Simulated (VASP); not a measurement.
# Mg2TeS (R-3m) in VASP: G0W0 quasiparticle levels with PBE

Aim: the G0W0 quasiparticle levels of Mg2TeS with PBE.

Program: VASP 6.6.1. These are calculated values, not measurements. Logs are shortened: lines on timing, memory, paths and dates and some standing lists are left out, and cuts for length are marked.

**1. The cell of the first run**

The structure is trigonal, space group R-3m (No. 166). Conventional cell: a = 3.948 Å, b = 3.948 Å, c = 19.403 Å, α = 90.00°, β = 90.00°, γ = 120.00°. S (site symmetry -3m) has 6 Mg at 2.70 Å within 3.6 Å. Within 4.0 Å of Te (site symmetry -3m) lie 6 Mg at 2.90 Å and 6 Te at 3.95 Å and 6 S at 3.96 Å. Within 3.7 Å of Mg (site symmetry 3m) lie 3 S at 2.70 Å and 3 Te at 2.90 Å and 3 Mg at 3.69 Å.

**2. G0W0 quasiparticle levels, PBE**

Input file POSCAR:

```
Mg2TeS
1.0
    1.9741106307      1.1397533041      6.4676540043
   -1.9741106307      1.1397533041      6.4676540043
    0.0000000000     -2.2795066081      6.4676540043
S Te Mg
1 1 2
Direct
    1.0000000000      0.0000000000      0.0000000000
    0.5000000000      0.5000000000      0.5000000000
    0.2586497307      0.2586497307      0.2586497307
    0.7413502693      0.7413502693      0.7413502693
```

Input file INCAR.step1:

```
SYSTEM = Mg2TeS
ALGO = Normal
EDIFF = 1E-8
ENCUT = 500
GGA = PE
ISMEAR = 0
LASPH = .TRUE.
LCHARG = .FALSE.
LREAL = .FALSE.
LWAVE = .TRUE.
NELM = 100
PREC = Accurate
SIGMA = 0.01
```

Input file INCAR.step2:

```
SYSTEM = Mg2TeS
ALGO = Exact
EDIFF = 1E-8
ENCUT = 500
GGA = PE
ISMEAR = 0
ISTART = 1
LASPH = .TRUE.
LCHARG = .FALSE.
LOPTICS = .TRUE.
LREAL = .FALSE.
LWAVE = .TRUE.
NBANDS = 149
NELM = 1
PREC = Accurate
SIGMA = 0.01
```

Input file INCAR.step3:

```
SYSTEM = Mg2TeS
ALGO = EVGW0
EDIFF = 1E-8
ENCUT = 500
ENCUTGW = 80.0
GGA = PE
ISMEAR = 0
ISTART = 1
LASPH = .TRUE.
LCHARG = .FALSE.
LREAL = .FALSE.
LWAVE = .FALSE.
NBANDS = 149
NBANDSGW = 16
NELMGW = 1
NOMEGA = 96
OMEGAMAX = 20
PREC = Accurate
PRECFOCK = Fast
SIGMA = 0.01
```

Input file KPOINTS:

```
k-points
0
G
  6 6 6
  0 0 0
```

Potentials or basis: VASP PAW PBE potentials, release 64 (S_GW, Te_GW, Mg_GW).

Command:

```sh
$ cat potpaw_PBE.64/S_GW/POTCAR potpaw_PBE.64/Te_GW/POTCAR potpaw_PBE.64/Mg_GW/POTCAR > POTCAR
$ cp INCAR.step1 INCAR
$ mpirun -np 1 vasp_std > vasp.out
$ cp INCAR.step2 INCAR
$ mpirun -np 1 vasp_std > vasp.out
$ cp INCAR.step3 INCAR
$ mpirun -np 1 vasp_std > vasp.out
```

OUTCAR:

```text
SYSTEM = Mg2TeS
   EDIFF = 1E-8
   ENCUT = 500
   ENCUTGW = 80.0
   GGA = PE
   ISMEAR = 0
   ISTART = 1
   LASPH = .TRUE.
   LREAL = .FALSE.
   NELMGW = 1
   PREC = Accurate
   PRECFOCK = Fast

 ion  position               nearest neighbor table
   1  0.000  0.000  0.000-
   2  0.500  0.500  0.500-   3 2.90   3 2.90   4 2.90   4 2.90   3 2.90   4 2.90
   3  0.259  0.259  0.259-   2 2.90   2 2.90   2 2.90
   4  0.741  0.741  0.741-   2 2.90   2 2.90   2 2.90

  LATTYP: Found a trigonal (rhomboedric) cell.
 ALAT       =     6.8576015265
 COS(alpha) =     0.8342595636

  Lattice vectors:

 A1 = (   1.9741106307,   1.1397533041,   6.4676540043)
 A2 = (  -1.9741106307,   1.1397533041,   6.4676540043)
 A3 = (   0.0000000000,  -2.2795066081,   6.4676540043)

Analysis of symmetry for initial positions (statically):
=====================================================================
 Subroutine PRICEL returns:
 Original cell was already a primitive cell.

 Routine SETGRP: Setting up the symmetry group for a
 trigonal (rhombohedral) supercell.

 Subroutine GETGRP returns: Found 12 space group operations
 (whereof 12 operations were pure point group operations)
 out of a pool of 12 trial point group operations.

The static configuration has the point symmetry D_3d.

Analysis of symmetry for dynamics (positions and initial velocities):
=====================================================================
 Subroutine PRICEL returns:
 Original cell was already a primitive cell.

 Routine SETGRP: Setting up the symmetry group for a
 trigonal (rhombohedral) supercell.

 Subroutine GETGRP returns: Found 12 space group operations
 (whereof 12 operations were pure point group operations)
 out of a pool of 12 trial point group operations.

The dynamic configuration has the point symmetry D_3d.

 Subroutine INISYM returns: Found 12 space group operations
 (whereof 12 operations are pure point group operations),
 and found     1 'primitive' translations

----------------------------------------------------------------------------------------

                                     Primitive cell

  volume of cell :      87.3133

[... 53 lines left out ...]
  0.166667  0.166667 -0.000000      6.000000
  0.333333  0.166667  0.000000     12.000000
[... 16 lines left out ...]
  0.500000  0.500000  0.166667      6.000000
 -0.333333  0.500000  0.166667     12.000000
 [... further k-points ...]
   k-points           NKPTS =     32   k-points in BZ     NKDIM =    216   number of bands    NBANDS=    149
   number of dos      NEDOS =    301   number of ions     NIONS =      4
   total plane-waves  NPLWV = 125000
   dimension x,y,z NGX =    50 NGY =   50 NGZ =   50
   dimension x,y,z NGXF=   100 NGYF=  100 NGZF=  100
   ions per type =               1   1   2
   NGX,Y,Z   is equivalent  to a cutoff of  12.12, 12.12, 12.12 a.u.
   NGXF,Y,Z  is equivalent  to a cutoff of  24.24, 24.24, 24.24 a.u.
 SYSTEM =  Mg2TeS
   PREC   = accura    normal or accurate (medium, high low for compatibility)
   ISTART =      1    job   : 0-new  1-cont  2-samecut
   ICHARG =      0    charge: 1-file 2-atom 10-const
   ISPIN  =      1    spin polarized calculation?
   LNONCOLLINEAR =      F non collinear calculations
   LSORBIT =      F    spin-orbit coupling
   LASPH  =      T    aspherical Exc in radial PAW
   ENCUT  =  500.0 eV  36.75 Ry    6.06 a.u.  12.50 12.50 12.50*2*pi/ulx,y,z
   NELM   =     60;   NELMIN=  2; NELMDL=  0     # of ELM steps
   EDIFF  = 0.1E-07   stopping-criterion for ELM
   LREAL  =      F    real-space projection
   EDIFFG = 0.1E-06   stopping-criterion for IOM
   NSW    =      0    number of steps for IOM
   IBRION =     -1    ionic relax: 0-MD 1-quasi-New 2-CG
   NFREE  =      0    steps in history (QN), initial steepest desc. (CG)
   ISIF   =      0    stress and relaxation
   ISYM   =      3    0-nonsym 1-usesym 2-fastsym
   POTIM  = 0.5000    time-step for ionic-motion
   TEBEG  =    0.0;   TEEND  =   0.0 temperature during run
   PSTRESS=    0.0 pullay stress
   NELECT =      16.0000    total number of electrons
   NUPDOWN=      -1.0000    fix difference up-down
   EMIN   =  10.00;   EMAX   =-10.00  energy-range for DOS
   EFERMI =   0.00;   METHOD = LEGACY
   ISMEAR =     0;   SIGMA  =   0.01  broadening in eV -4-tet -1-fermi 0-gaus
   EFERMI_NEDOS =   21; number of points for ismear=-14 and -15
   IALGO  =     38    algorithm
   IMIX   =      4    mixing-type and parameters
     AMIX     =   0.40;   BMIX     =  1.00
     AMIX_MAG =   1.60;   BMIX_MAG =  1.00
  volume/ion in A,a.u.               =      21.83       147.30
  Fermi-wavevector in a.u.,A,eV,Ry     =   0.929868  1.757196 11.764342  0.864655
  Thomas-Fermi vector in A             =   2.056196
   LORBIT       =      0    0 simple, 1 ext, 2 COOP (PROOUT), +10 PAW based schemes
   GGA     = PE    functional components
   LHFCALC =     T    Hartree Fock is set to
   PRECFOCK=fast      Normal, Fast or Accurate (Low or Medium for compatibility)
   ENCUT4O =  -1.0   cutoff for four orbital integrals eV
   NKREDX  =     1    reduce k-point grid by
   NKREDY  =     1    reduce k-point grid by
   NKREDZ  =     1    reduce k-point grid by
   AEXX    =    1.0000 exact exchange contribution
   HFSCREEN=    0.0000 screening length (either q_TF or 0.3 A-1)
   HFSCREENC=   0.0000 screening length for correlation (either q_TF or 0.3 A-1)
   ENCUTFOCK=  -1.0 apply spherical cutoff to Coloumb kernel
   IVDW    =     0    specifies the selected vdW correction
   LEPSILON=     F    determine dielectric tensor
   LRPA    =     F    only Hartree local field effects (RPA)
   LRPAFORCE           =     F    calculate RPA forces
   ENCUTGW             =  80.0    cutoff for response function in eV
   ENCUTGWSOFT         =  64.0    soft cutoff for Coulomb kernel in GW response function in eV
   ENCUTLF             =  -1.0    cutoff for local field effects
   NELMGW              =     1    number of iterations in solving QP/BSE equation
   NELMHF              =     1    number of iterations in the inner HF iteration
   NKREDLFX            =     1    NKREDLFY  =   1   NKREDLFZ  =   1
 non-spin polarized calculation
 Gauss-broadening in eV      SIGMA  =   0.01
  energy-cutoff  :      500.00
  volume of cell :       87.31
 maximum number of plane-waves:      2235
  NGX = 28; NGY = 28; NGZ = 28
   NGX = 25   NGY = 25   NGZ = 25
 maximum number of plane-waves:       149
 NGX is ok and might be reduce to    24

 QP shifts <psi_nk| G(iteration)W_0 |psi_nk>: iteration 1
 for sc-GW calculations column KS-energies equals QP-energies in previous step
 and V_xc(KS)=  KS-energies - (<T + V_ion + V_H > + <T+V_H+V_ion>^1  + <V_x>^1)

 k-point   1 :       0.0000    0.0000    0.0000
  band No.  KS-energies  QP-energies   sigma(KS)   V_xc(KS)     V^pw_x(r,r')   Z            occupation Imag(sigma)

      1      -8.2514      -8.5569     -13.1070     -12.6460     -20.5366       0.6627       2.0000       1.2481
      2      -6.1647      -6.5822     -11.8944     -11.2900     -17.7559       0.6908       2.0000       1.0425
      3      -0.5838      -1.2940     -10.8080      -9.7983     -14.0955       0.7034       2.0000       0.2088
      4       2.8123       2.2548     -13.4641     -12.7166     -15.6923       0.7458       2.0000       0.0574
      5       2.8123       2.2548     -13.4641     -12.7166     -15.6923       0.7458       2.0000       0.0574
      6       4.1204       3.6378     -12.6779     -12.0438     -14.3296       0.7610       2.0000       0.0468
[... 456 lines left out ...]
      3      -0.3418      -1.0739     -11.2354     -10.2005     -14.3577       0.7073       2.0000       0.1563
      4       0.4403      -0.2645     -11.0547     -10.0729     -13.9557       0.7178       2.0000       0.1613
      5       1.4875       0.8169     -12.2446     -11.3296     -14.7398       0.7329       2.0000       0.0782
      6       2.5975       1.9810     -12.2360     -11.4048     -14.4381       0.7417       2.0000       0.0691
[... 8 lines left out ...]
     15      13.0769      13.6097      -8.7908      -9.5070      -3.8686       0.7439       0.0000      -0.2059
     16      13.9395      14.4547      -8.3848      -9.0831      -3.0377       0.7377       0.0000      -0.3191

 [... further k-points ...]
```

It took 89 min on 1 thread of AMD EPYC 9R45 (Zen 5), shared host; peak memory 3.1 GiB.

Results:

| Quantity | Value |
| --- | --- |
| Quasiparticle gap | 1.27 eV |
| Least direct quasiparticle gap | 2.00 eV |
| Band gap of the starting levels on the mesh | 0.36 eV |
| Least direct gap of the starting levels on the mesh | 1.03 eV |

Caveat: screening cutoff and mesh are small and nothing is extrapolated, so the quasiparticle values aren't converged; spin-orbit coupling is left out, which moves the levels of the heavy elements.

Follow-up:

The output of the VASP run above holds a warning:

```
Automatic setting of frequency mesh for GW failed. Frequency mesh
properly not suitable for determining QP energies. Consider
increasing number of kpoints.
```

The frequency grid, with NOMEGA = 96 and OMEGAMAX = 20, is too coarse for a Kohn–Sham gap of 0.36 eV. The warning speaks of k-points, but it appears when OMEGAMAX/NOMEGA is more than about half the Kohn–Sham gap, and a denser frequency grid ends it on the same k mesh.

The run was repeated with this line in the INCAR, and nothing else changed:

```
NOMEGA = 192
```

The warning no longer appears. A third run, with NOMEGA = 288, tests whether that is enough.

|  | first run | second run | third run |
| --- | --- | --- | --- |
| quasiparticle gap (eV) | 1.27 | 1.26 | 1.26 |
| least direct quasiparticle gap (eV) | 2.00 | 1.99 | 1.99 |

Here the coarse grid did little harm: the three values of the gap lie within 0.01 eV, and those of the direct gap within 0.01 eV. That could only be known by checking. The k mesh, the bands and the response cutoff are unchanged, so this says nothing about their convergence.

All runs used VASP 6.6.1, the later ones in a build with local bug fixes that don't change this comparison. The second took 139 min on one core of an Intel Xeon 6975P-C, on a shared host.
